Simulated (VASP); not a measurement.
The system is Be3CdSe4.

```
CELL_PARAMETERS angstrom
-2.69199 2.80697 5.41194
2.73391 -2.65401 5.35551
2.71663 2.67865 -5.33420
ATOMIC_POSITIONS crystal
Be 0.72677 0.23093 0.47526
Be 0.27088 0.75289 0.52459
Be 0.98798 0.99004 0.97066
Cd 0.50685 0.50486 0.01652
Se 0.04360 0.08213 0.41312
Se 0.93097 0.35498 0.02308
Se 0.61016 0.62325 0.52270
Se 0.37620 0.89347 0.98547
```

The cell was built by a generator and needn't be a form met in nature.

* Program: VASP 6.6.1
* Task: relaxation of cell and atoms
* Functional: PBE
* Potentials or basis: VASP PAW PBE potentials, release 64 (Be, Cd, Se)
* Cutoff: 520 eV
* k mesh: 5 × 5 × 5
* Occupations: gaussian, width 0.05 eV
* Spin: no spin polarisation

At the start: pressure 1.4 GPa; volume 20.12 Å³/atom.

Where does the relaxation end?

Over 12 steps the energy falls by 91.4 meV/atom and the volume is 20.02 Å³/atom (-0.5 %); space group I-42m (No. 121, to 0.05 Å).

Step by step:
```tsv
step	energy change (eV)	largest force (eV/Å)	pressure (GPa)	volume (Å³)
1	0.0000	1.8133	1.36	160.93
2	-0.5297	0.8178	-1.56	164.90
3	-0.5793	0.4997	-2.24	166.59
4	-0.6998	0.2836	0.14	160.05
5	-0.7014	0.2781	0.46	159.28
6	-0.7200	0.1466	0.07	160.14
7	-0.7201	0.1482	0.04	160.19
8	-0.7245	0.1216	-0.07	160.43
9	-0.7276	0.0765	-0.25	160.87
10	-0.7300	0.0571	0.10	159.96
11	-0.7301	0.0565	0.17	159.75
12	-0.7313	0.0254	0.04	160.12
```

Final structure:
```cif
data_structure
_symmetry_space_group_name_H-M 'P 1'
_symmetry_Int_Tables_number 1
_cell_length_a 6.6148
_cell_length_b 6.6076
_cell_length_c 6.6071
_cell_angle_alpha 131.184
_cell_angle_beta 131.176
_cell_angle_gamma 71.487
_cell_volume 160.12
loop_
_atom_site_label
_atom_site_type_symbol
_atom_site_fract_x
_atom_site_fract_y
_atom_site_fract_z
_atom_site_occupancy
Be1 Be 0.74319 0.24267 0.49164 1
Be2 Be 0.24353 0.74275 0.49208 1
Be3 Be 0.99492 0.99154 0.99188 1
Cd1 Cd 0.49459 0.48830 0.98926 1
Se1 Se 0.07627 0.07550 0.43230 1
Se2 Se 0.91188 0.34983 0.99227 1
Se3 Se 0.63603 0.63506 0.54967 1
Se4 Se 0.35300 0.90691 0.99230 1
```

The PBE cell relaxation behind this (8 atoms in its input) took 13 min (wall time) on 4 MPI ranks of Intel Xeon Platinum 8375C (Ice Lake). Launch command: `mpirun -np 4 vasp_std > vasp.out`. The host was shared with other jobs, which can slow a run.

A second look at the settings:

The output of the VASP run above holds a warning:

```
You have a (more or less) 'small supercell' and for smaller cells
it is recommended to use the reciprocal-space projection scheme!
The real-space optimization is not efficient for small cells and it
is also less accurate ...
Therefore, set LREAL=.FALSE. in the INCAR file.
```

LREAL = Auto evaluates the projectors on a real-space grid. That approximation is meant to save time in large cells, and LREAL = .FALSE. avoids its error.

The run was repeated with this line in the INCAR, and nothing else changed:

```
LREAL = .FALSE.
```

The warning no longer appears.

|  | first run | second run |
| --- | --- | --- |
| relaxed volume per atom (Å³) | 20.02 | 20.01 |
| relaxed length of the first cell vector (Å) | 6.615 | 6.615 |
| relaxed length of the second cell vector (Å) | 6.608 | 6.607 |
| relaxed length of the third cell vector (Å) | 6.607 | 6.608 |

Here the values hardly move, which could only be known by checking.

Both runs used VASP 6.6.1, the later one in a build with local bug fixes. The second took 10 min on one core of an Intel Xeon 6975P-C, on a shared host.
